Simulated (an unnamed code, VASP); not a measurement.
**SrP2Pb2: VASP beside the unnamed code**

Aim: how closely do two programs agree when they are given the same cell, functional and k mesh? The cell is invented: As first built, before any earlier steps moved the atoms or strained the cell (in the runner's words): it takes the EuCd2P2 structure with some of its atoms replaced by other elements, volume scaled by an estimate. It may not be a known or stable phase. The cell is taken from a series of runs on this material, whose earlier steps may have relaxed, scaled, displaced or heated it; both programs get it as it stands. Valence electrons are named where the data sets of a main pair hold unlike numbers.

Program: the unnamed code. Level of theory: plane waves, with VASP 6.6.1 beside it; PBE with D3(BJ). Results are calculated unless marked as measured.

## Step 1: Set-up

Symmetry: P-3m1, No. 164, trigonal system. Conventional cell: a = 4.046 Å, b = 4.046 Å, c = 9.415 Å, α = 90.00°, β = 90.00°, γ = 120.00°. Nearest to Pb lie 3 P at 2.73 Å. Nearest to Sr lie 6 P at 2.97 Å. Nearest to P lie 3 Pb at 2.73 Å and 3 Sr at 2.97 Å. As first built, before any earlier steps moved the atoms or strained the cell (in the runner's words): sites of the EuCd2P2 structure (space group 164) filled with other elements, volume scaled by an estimate. Farther neighbours are not listed.

Structure file:

```xyz
5
Lattice="4.0457 0.0000 0.0000 -2.0228 3.5037 0.0000 0.0000 0.0000 9.4152" Properties=species:S:1:pos:R:3 pbc="T T T"
Pb    2.0228    1.1679    3.2450
Pb    0.0000    2.3358    6.1701
Sr    0.0000    0.0000    0.0000
P     2.0228    1.1679    7.5741
P     0.0000    2.3358    1.8410
```

## Step 2: VASP: single point, PBE with D3(BJ)

A single point takes one fixed geometry, so differences don't come from the geometry; what else differs is listed under the comparison.

Lines of VASP's logs that name or quote its potential files are left out.

Contents of INCAR:

```
SYSTEM = SrP2Pb2
PREC = Accurate
ENCUT = 520
EDIFF = 1E-06
NELM = 100
ISMEAR = -1
SIGMA = 0.05
LREAL = .FALSE.
ALGO = Normal
GGA = PE
IVDW = 12
NBANDS = 32
LORBIT = 11
LWAVE = .FALSE.
LCHARG = .FALSE.
KPAR = 2
ISIF = 2
```

Contents of POSCAR:

```
SrP2Pb2
1.0
    4.0456998174      0.0000000000      0.0000000000
   -2.0228499088      3.5036792318      0.0000000000
    0.0000000000      0.0000000000      9.4151533670
Pb Sr P
2 1 2
Direct
    0.6666666700      0.3333333300      0.3446614700
    0.3333333300      0.6666666700      0.6553385300
    0.0000000000      0.0000000000      0.0000000000
    0.6666666700      0.3333333300      0.8044597831
    0.3333333300      0.6666666700      0.1955402169
```

Contents of KPOINTS:

```
Automatic mesh
0
Gamma
6 6 3
0 0 0
```

Potentials, in the order of the species: Pb_d_GW, Sr_sv_GW and P_GW (PBE family, release 64).

On the command line:

```sh
$ mpirun -np 2 vasp_std
```

Numbers of over 12 decimals in the logs are rounded to 6 here.

Output:

```text
[banner, memory and clock lines left out]
running    2 mpi-ranks, on    1 nodes
 distrk:  each k-point on    1 cores,    2 groups
 distr:  one band on    1 cores,    1 groups

 POSCAR found type information on POSCAR PbSrP
 POSCAR found :  3 types and       5 ions
 LDA part: xc-table for (Slater+PW92), standard interpolation
 POSCAR, INCAR and KPOINTS ok, starting setup
 FFT: planning ... GRIDC
 FFT: planning ... GRID_SOFT
 FFT: planning ... GRID
 WAVECAR not read
 entering main loop
       N       E                     dE             d eps       ncg     rms          rms(c)
DAV:   1     0.517472374911E+03    0.51747E+03   -0.28830E+04  1776   0.218E+03
DAV:   2     0.289546386407E+02   -0.48852E+03   -0.47142E+03  1584   0.670E+02
DAV:   3    -0.269995590229E+02   -0.55954E+02   -0.54425E+02  1904   0.232E+02
DAV:   4    -0.293847795535E+02   -0.23852E+01   -0.23746E+01  1792   0.444E+01
DAV:   5    -0.294938672606E+02   -0.10909E+00   -0.10904E+00  1944   0.884E+00    0.196E+01
DAV:   6    -0.265176562625E+02    0.29762E+01   -0.83789E+00  1792   0.238E+01    0.111E+01
DAV:   7    -0.265360524970E+02   -0.18396E-01   -0.18706E+00  1608   0.634E+00    0.454E+00
DAV:   8    -0.265259023744E+02    0.10150E-01   -0.20743E-01  1968   0.820E+00    0.805E-01
DAV:   9    -0.265213105798E+02    0.45918E-02   -0.42672E-02  1808   0.253E+00    0.123E+00
DAV:  10    -0.265213453904E+02   -0.34811E-04   -0.36524E-03  1640   0.607E-01    0.714E-01
DAV:  11    -0.265217198629E+02   -0.37447E-03   -0.38142E-03  1784   0.368E-01    0.581E-01
DAV:  12    -0.265216578865E+02    0.61976E-04   -0.11671E-03  1736   0.317E-01    0.272E-01
DAV:  13    -0.265216334354E+02    0.24451E-04   -0.38491E-04  1752   0.128E-01    0.400E-02
DAV:  14    -0.265216478473E+02   -0.14412E-04   -0.29239E-05  1576   0.999E-02    0.633E-02
DAV:  15    -0.265216508619E+02   -0.30146E-05   -0.75036E-06  1400   0.237E-02    0.142E-02
DAV:  16    -0.265216514988E+02   -0.63690E-06   -0.62302E-06  1200   0.287E-02
   1 F= -.28351252E+02 E0= -.28350098E+02  d E =-.230755E-02
```

From OUTCAR (step 2):

```text
ion  position               nearest neighbor table
   1  0.667  0.333  0.345-   5 2.73   5 2.73   5 2.73
   2  0.333  0.667  0.655-   4 2.73   4 2.73   4 2.73
   3  0.000  0.000  0.000-   4 2.97   5 2.97   4 2.97   5 2.97   4 2.97   5 2.97
   4  0.667  0.333  0.804-   2 2.73   2 2.73   2 2.73   3 2.97   3 2.97   3 2.97
   5  0.333  0.667  0.196-   1 2.73   1 2.73   1 2.73   3 2.97   3 2.97   3 2.97

  LATTYP: Found a hexagonal cell.
 ALAT       =     4.0456998174
 C/A-ratio  =     2.3272001859

 Subroutine GETGRP returns: Found 12 space group operations
 (whereof 12 operations were pure point group operations)

The static configuration has the point symmetry D_3d.

 Found     17 irreducible k-points:

   k-points           NKPTS =     17   k-points in BZ     NKDIM =     17   number of bands    NBANDS=     32

   dimension x,y,z NGX =    30 NGY =   30 NGZ =   70
   dimension x,y,z NGXF=    60 NGYF=   60 NGZF=  140

   ENCUT  =  520.0 eV  38.22 Ry    6.18 a.u.   7.52  7.52 17.51*2*pi/ulx,y,z

   NELECT =      52.0000    total number of electrons

 k-points in reciprocal lattice and weights: Automatic mesh
   0.00000000  0.00000000  0.00000000       0.009
   0.16666667  0.00000000  0.00000000       0.056
   0.33333333  0.00000000  0.00000000       0.056
   0.50000000  0.00000000  0.00000000       0.028
   0.16666667  0.16666667  0.00000000       0.056
   0.33333333  0.16666667  0.00000000       0.111
   0.33333333  0.33333333  0.00000000       0.019
   0.00000000  0.00000000  0.33333333       0.019
   0.16666667  0.00000000  0.33333333       0.056
[...]
-0.16666667  0.50000000  0.33333333       0.111
   0.33333333  0.33333333  0.33333333       0.037

 average (electrostatic) potential at core
       1 -51.1302       2 -51.1302       3 -56.9152       4 -74.9323       5 -74.9323

 E-fermi :   4.6790

 k-point     1 :       0.0000    0.0000    0.0000
  band No.  band energies     occupation
    ...
     22       2.9154      2.00000
     23       2.9154      2.00000
     24       3.5547      2.00000
     25       3.5547      2.00000
     26       4.6764      1.02507
     27       4.9464      0.00947
     28       6.7028      0.00000
     29       6.7028      0.00000
     30       7.0931      0.00000
     31       7.7204      0.00000
    ...

 k-point     2 :       0.1667    0.0000    0.0000
  band No.  band energies     occupation
    ...
     22       2.3774      2.00000
     23       2.4128      2.00000
     24       2.6850      2.00000
     25       3.0897      2.00000
     26       3.8529      2.00000
     27       5.7445      0.00000
     28       6.4103      0.00000
     29       6.9019      0.00000
     30       7.3646      0.00000
     31       7.8021      0.00000
    ...

 k-point     3 :       0.3333    0.0000    0.0000
  band No.  band energies     occupation
    ...
     22       1.4563      2.00000
     23       2.2484      2.00000
     24       2.4353      2.00000
     25       2.6467      2.00000
     26       3.0547      2.00000
     27       5.1993      0.00006
     28       6.0393      0.00000
     29       6.5522      0.00000
     30       7.1617      0.00000
     31       7.2187      0.00000
    ...

 Edisp (eV)   -1.82960

  Total       2.81907     2.81907     2.75705    -0.00000     0.00000    -0.00000
  in kB      33.84319    33.84320    33.09857    -0.00000     0.00000    -0.00000
  external pressure =       33.59 kB  Pullay stress =        0.00 kB

  energy-cutoff  :      520.00
  volume of cell :      133.46
      direct lattice vectors                 reciprocal lattice vectors
     4.045699817  0.000000000  0.000000000     0.247176025  0.142707128  0.000000000
    -2.022849909  3.503679232  0.000000000     0.000000000  0.285414256  0.000000000
     0.000000000  0.000000000  9.415153367     0.000000000  0.000000000  0.106211759

 POSITION                                       TOTAL-FORCE (eV/Angst)
 -----------------------------------------------------------------------------------
      2.02285      1.16789      3.24504        -0.000000      0.000000      0.383516
     -0.00000      2.33579      6.17011        -0.000000      0.000000     -0.383516
      0.00000      0.00000      0.00000         0.000000      0.000000      0.000000
      2.02285      1.16789      7.57411         0.000000      0.000000      0.173522
     -0.00000      2.33579      1.84104         0.000000     -0.000000     -0.173522
 -----------------------------------------------------------------------------------
    total drift:                                0.000000      0.000000      0.000000

  FREE ENERGIE OF THE ION-ELECTRON SYSTEM (eV)
  ---------------------------------------------------
  free  energy   TOTEN  =       -28.3512515449 eV

  energy  without entropy=      -28.3489439989  energy(sigma->0) =      -28.35009777

 total charge
# of ion       s       p       d       f       tot
--------------------------------------------------
    1        3.396   0.772   9.834   0.021  14.022
    2        3.396   0.772   9.834   0.021  14.022
    3        2.324   5.898   0.408   0.025   8.655
    4        1.158   1.686   0.025   0.000   2.868
    5        1.158   1.686   0.025   0.000   2.868
--------------------------------------------------
tot         11.432  10.813  20.125   0.067  42.436

[... 3 further parts left out ...]
```

The gap is read on the k-mesh alone, so it is an upper bound where the band edges lie off the mesh.

## Step 3: unnamed code: single point, PBE with D3(BJ)

The unnamed code runs on its default PAW (the set named soft_2) files.

The same cell, functional, mesh and smearing now go to the unnamed code, which takes its cutoff from its data sets.

Contents of input.yaml:

```yaml
crystal:
  lattice:
    - [4.0456998174, 0.0, 0.0]
    - [-2.0228499088, 3.5036792318, 0.0]
    - [0.0, 0.0, 9.415153367]
  atoms:
    - { symbol: Pb, position: [0.66666667, 0.33333333, 0.34466147] }
    - { symbol: Pb, position: [0.33333333, 0.66666667, 0.65533853] }
    - { symbol: Sr, position: [0.0, 0.0, 0.0] }
    - { symbol: P, position: [0.66666667, 0.33333333, 0.8044597831] }
    - { symbol: P, position: [0.33333333, 0.66666667, 0.1955402169] }
hamiltonian:
  xc: pbe
  pseudopotentials: { kind: paw }
  dispersion: d3bj
kpoints:
  mp_grid: { grid: [6, 6, 3] }
scf:
  occupations: { method: fermi_dirac, width: 0.05 }
  n_extra_bands: 5
output:
  forces: true
  stress: true
  eigenvalues: true
```

On the command line:

```sh
$ dft run input.yaml --threads 2 --pin off --max-ram 4608MiB --backend cpu --events-out ev --progress --plain --runs-dir out
```

Output:

```text
scf.n_extra_bands = 5 over 24 filled bands (N_el = 48.0): the run solves 29 bands
Engine: dft, aarch64-unknown-linux-gnu
Pseudopotentials: kind: paw
Pseudopotential: Pb, paw, valence charge 14, recommended cutoff 420 eV (normal), Pb.paw
Pseudopotential: Sr, paw, valence charge 10, recommended cutoff 420 eV (normal), Sr.paw
Pseudopotential: P, paw, valence charge 5, recommended cutoff 420 eV (normal), P.paw
Functional definition: PBE
  parameter kappa = 0.804
  parameter beta = 0.066725
  exchange = pbe_x(kappa = kappa, mu = beta*pi^2/3)
  correlation = pbe_c(beta = beta)
Crystal: 5 atoms, lattice volume = 133.458 Å³
Basis set: ecut = 420 eV, 2611 PW (Γ), exchange–correlation on 60×60×128 points (8 copies of the dense FFT grid, shifted against one another)
Bands: 29, of which v1, the nominal top of the filled ones, is band 24 counted from 1 (23 counted from 0)
Symmetry: 12 space group operations
Space group: P-3m1 (ITA 164), of the structure as read, at distance tolerance 5.1e-5 Å
k-points: 17 of 108
Non-local potential: Pb, projectors of the file, l = 0: 2, l = 1: 2, l = 2: 2, l = 3: 2
Non-local potential: Sr, projectors of the file, l = 0: 3, l = 1: 2, l = 2: 2
Non-local potential: P, projectors of the file, l = 0: 2, l = 1: 2, l = 2: 2
PAW form: soft (Blöchl's): semilocal exchange-correlation on the pseudo side does not see the compensation charge
PAW one-centre angular grid: Pb, 590 points (default); XC on 64 Gauss nodes
PAW one-centre angular grid: Sr, 110 points (default); XC on 64 Gauss nodes
PAW one-centre angular grid: P, 110 points (default); XC on 64 Gauss nodes
Initial density: superposition of atomic densities (neutral atoms: chi_scale 0, normalization atom), corrected by the library's trained network
Initial wavefunctions: pseudopotential atomic-orbital guess
Functional: x = pbe(κ = 0.804, μ = 0.219515), c = pbe(β = 0.066725)
SCF iter   1: F=—  HF=-28872.563792 eV  |F-HF|=—  |Δ(HF+E_count)|=         —  Δρ=1.37e-3  dr2=5.39e-3  ethr=1.77e-3  ⟨swp⟩=11.4  Hψ=3183  notcnv=0
preconditioner: auto → Kerker (q_TF=auto, 2.301 Å⁻¹)  [metal: Δε(μ)=0.130 eV  Ē_g=14.050 eV  σ=0.050 eV  W_gap=0.45  n_scr=36 (ndim 8)  ℏωp=21.8 eV  f_vac=0.006  D(μ)=0.26/eV (n_scr^D=0)]
SCF iter   2: F=—  HF=-28872.562810 eV  |F-HF|=—  |Δ(HF+E_count)|=   9.82e-4  Δρ=8.34e-4  dr2=5.49e-3  ethr=1.12e-5  ⟨swp⟩=3.2  Hψ=1113  notcnv=0
SCF iter   3: F=—  HF=-28872.562741 eV  |F-HF|=—  |Δ(HF+E_count)|=   6.91e-5  Δρ=5.88e-4  dr2=3.21e-3  ethr=1.12e-5  ⟨swp⟩=1.0  Hψ=493  notcnv=0
SCF iter   4: F=—  HF=-28872.562585 eV  |F-HF|=—  |Δ(HF+E_count)|=   1.56e-4  Δρ=1.46e-4  dr2=2.96e-4  ethr=6.68e-6  ⟨swp⟩=2.1  Hψ=599  notcnv=0
SCF iter   5: F=—  HF=-28872.562556 eV  |F-HF|=—  |Δ(HF+E_count)|=   2.90e-5  Δρ=5.30e-5  dr2=2.63e-5  ethr=6.16e-7  ⟨swp⟩=2.0  Hψ=581  notcnv=0
SCF iter   6: F=—  HF=-28872.562557 eV  |F-HF|=—  |Δ(HF+E_count)|=   1.57e-6  Δρ=2.36e-5  dr2=3.97e-6  ethr=5.48e-8  ⟨swp⟩=2.0  Hψ=606  notcnv=0
SCF iter   7: F=—  HF=-28872.562558 eV  |F-HF|=—  |Δ(HF+E_count)|=   6.10e-7  Δρ=1.16e-5  dr2=1.75e-6  ethr=8.28e-9  ⟨swp⟩=2.0  Hψ=588  notcnv=0
SCF iter   8: F=—  HF=-28872.562558 eV  |F-HF|=—  |Δ(HF+E_count)|=   1.01e-7  Δρ=3.73e-6  dr2=1.14e-7  ethr=3.65e-9  ⟨swp⟩=2.0  Hψ=579  notcnv=0
SCF iter   9: F=-28872.562558 eV  HF=-28872.562558 eV  |F-HF|=1.30e-9  |Δ(HF+E_count)|=   2.48e-9  Δρ=1.14e-6  dr2=4.94e-9  ethr=2.08e-10  ⟨swp⟩=8.3  Hψ=2451  notcnv=0
SCF 1 converged in 9 iterations: F = -28872.562558 eV  dr2 = 4.94e-9
  greatest PAW one-centre occupation: 0.987 electrons in one spin orbital (limit 2), on the Sr atom at site 2 (counted from 0), in its partial waves of l = 0
SCF converged after 9 iterations
Free energy (F): -28872.562558 eV
Harris-Foulkes:  -28872.562558 eV  (|F-HF|=1.30e-9)
Internal energy: -28872.560238 eV  (E = F + TS)
E sigma→0 (E₀):  -28872.561398 eV
Entropy (-TS):   -0.002319 eV (-0.464 meV/atom)
Fermi energy:    9.412205 eV
--- Per-component energies (eV) ---
  E_band       = -174.455795
  E_kinetic    = 969.352909
  E_local      = -3077.458488  (includes V_loc(G=0)·N_el)
  E_nonlocal   = 970.315549
  E_hartree    = 1121.084415
  E_xc         = -740.246433
  E_vxc        = -551.756287  (∫ρ·V_xc dr)
  E_paw        = -24645.798901  (= ΣΔE_a)
  E_vpaw       = -727.078316  (= ΣTr[D̂ρ^β])
  E_aug_tail   = 0.000096  (compensation charges beyond the density's cutoff)
  E_ewald      = -3467.979209
  E_disp       = -1.830176  (pairwise vdW)
  E_smearing   = -0.002319  (= −TS)
  E_closure    = 0.000000  (closes the sum)
  Σ components = -28872.562558   (vs F -28872.562558, Δ=0.00e0)
--- Forces (eV/Å), atoms counted from 1 ---
  atom   1  Pb     0.00000000    -0.00000000     0.38109209
  atom   2  Pb    -0.00000000     0.00000000    -0.38109209
  atom   3  Sr     0.00000000    -0.00000000     0.00000000
  atom   4  P     -0.00000000     0.00000000     0.17320160
  atom   5  P      0.00000000    -0.00000000    -0.17320160
  max |Σ_I F_I| component: 4.63e-18 eV/Å
--- Stress (GPa, compression-positive) ---
        3.416653       0.000000       0.000000
        0.000000       3.416653       0.000000
        0.000000       0.000000       3.360020
  P = ⅓ Tr σ = 3.3978 GPa (33.978 kbar)
--- Band table (eV; the first three rows and the last of 17) ---
  k-point 0: bands = [... 20 lower, 7.6442, 8.2833, 8.2833, 9.4104, 9.6834, 11.4342, 11.4342, 11.8242, ... 1 higher]
  k-point 1: bands = [... 20 lower, 7.6773, 8.2253, 8.2253, 8.6595, 9.9864, 11.4183, 11.6309, 11.6309, ... 1 higher]
  k-point 2: bands = [... 20 lower, 7.1434, 7.4138, 7.8184, 8.5873, 10.4783, 11.1404, 11.6334, 12.0967, ... 1 higher]
  k-point 16: bands = [... 20 lower, 6.1508, 6.1508, 7.2008, 7.2008, 10.0711, 11.5968, 11.6270, 11.6270, ... 1 higher]
```

Elapsed: 2.2 s, on 2 threads of Arm Neoverse V2, shared host; peak memory 0.41 GiB.

The run ends at a pressure of 3.40 GPa, with forces up to 0.38 eV/Å.

## Step 4: Comparison

Known differences besides the potentials themselves: the data sets hold 48 valence electrons in the unnamed code (on its default PAW (the set named soft_2) files) and 52 in VASP; the cutoff is 420 eV in the unnamed code and 520 eV in VASP; VASP leaves aspherical gradient terms in its spheres out (LASPH is not set), the unnamed code keeps them. Total energies have different zeros and are not compared.

Compared:

| quantity | unnamed code | VASP | difference |
| --- | --- | --- | --- |
| pressure (GPa) | 3.40 | 3.36 | +0.04 |
| gap on the k mesh (eV) | 0.126 | 0.128 | -0.001 |

Forces (eV/Å; atoms numbered as in POSCAR):

| atom | unnamed code x, y, z | VASP x, y, z |
| --- | --- | --- |
| Pb1 | 0.000, 0.000, 0.381 | 0.000, 0.000, 0.384 |
| Pb2 | 0.000, 0.000, -0.381 | 0.000, 0.000, -0.384 |
| Sr3 | 0.000, 0.000, 0.000 | 0.000, 0.000, 0.000 |
| P4 | 0.000, 0.000, 0.173 | 0.000, 0.000, 0.174 |
| P5 | 0.000, 0.000, -0.173 | 0.000, 0.000, -0.174 |

The forces differ by 0.9 meV/Å r.m.s., which is 0.6 % of the r.m.s. force of 0.154 eV/Å (both taken over all components). A gap on the mesh is an upper bound, since the band edges may lie between its points; neither run holds spin-orbit coupling, which can move the band edges of a compound of Pb. The unnamed code's pressure holds a Pulay correction of 0.02 GPa; VASP's holds none.

## Step 5: What the set-up changes

Further runs change the set-up of one program: the unnamed code's method, potentials or start, or VASP's data sets, cutoff or form of LDA. The table gives the unnamed code less VASP for each quantity, since a change that brings one quantity closer may part another.

| run | r.m.s. force difference (meV/Å) | pressure (GPa) | gap on the k mesh (eV) |
| --- | --- | --- | --- |
| as above | 0.89 | 0.038 | -0.0010 |
| VASP with the data sets Pb_d, Sr_sv and P_h and a cutoff of 630 eV | 6.2 | -0.10 | 0.0076 |

## Step 6: What came out

| Item | Value |
| --- | --- |
| r.m.s. force difference (single point, PBE with D3(BJ)) | 0.89 meV/Å |

In words: The r.m.s. force difference is 0.89 meV/Å (single point, PBE with D3(BJ)), within the 12 meV/Å picked in this series as the mark of a large difference. The data sets hold unlike numbers of valence electrons (48 in the unnamed code and 52 in VASP), so part of the differences may come from the potentials. Single point, PBE with D3(BJ), VASP with the data sets Pb_d, Sr_sv and P_h and a cutoff of 630 eV: r.m.s. force difference goes from 0.89 to 6.2 meV/Å; the difference in pressure goes from 0.038 to -0.10 GPa; the difference in gap on the k mesh goes from -0.0010 to 0.0076 eV. How closely two codes agree says nothing of how well the functional describes the real material.

[Lines on the potential files, build, host, timing and source positions are cut from VASP's logs without a mark.]

[Logs are printed without paths, hosts, clocks, repeated set-up lines and the standing remarks that a program may print on its own settings, such as how far it seeks lower states.]

[Hosts, paths, dates, database ids (printed as entryN), source tags and the programs' standing remarks are cut or masked in the printed files.]

[VASP runs that did not converge can be left out without a line of their own.]
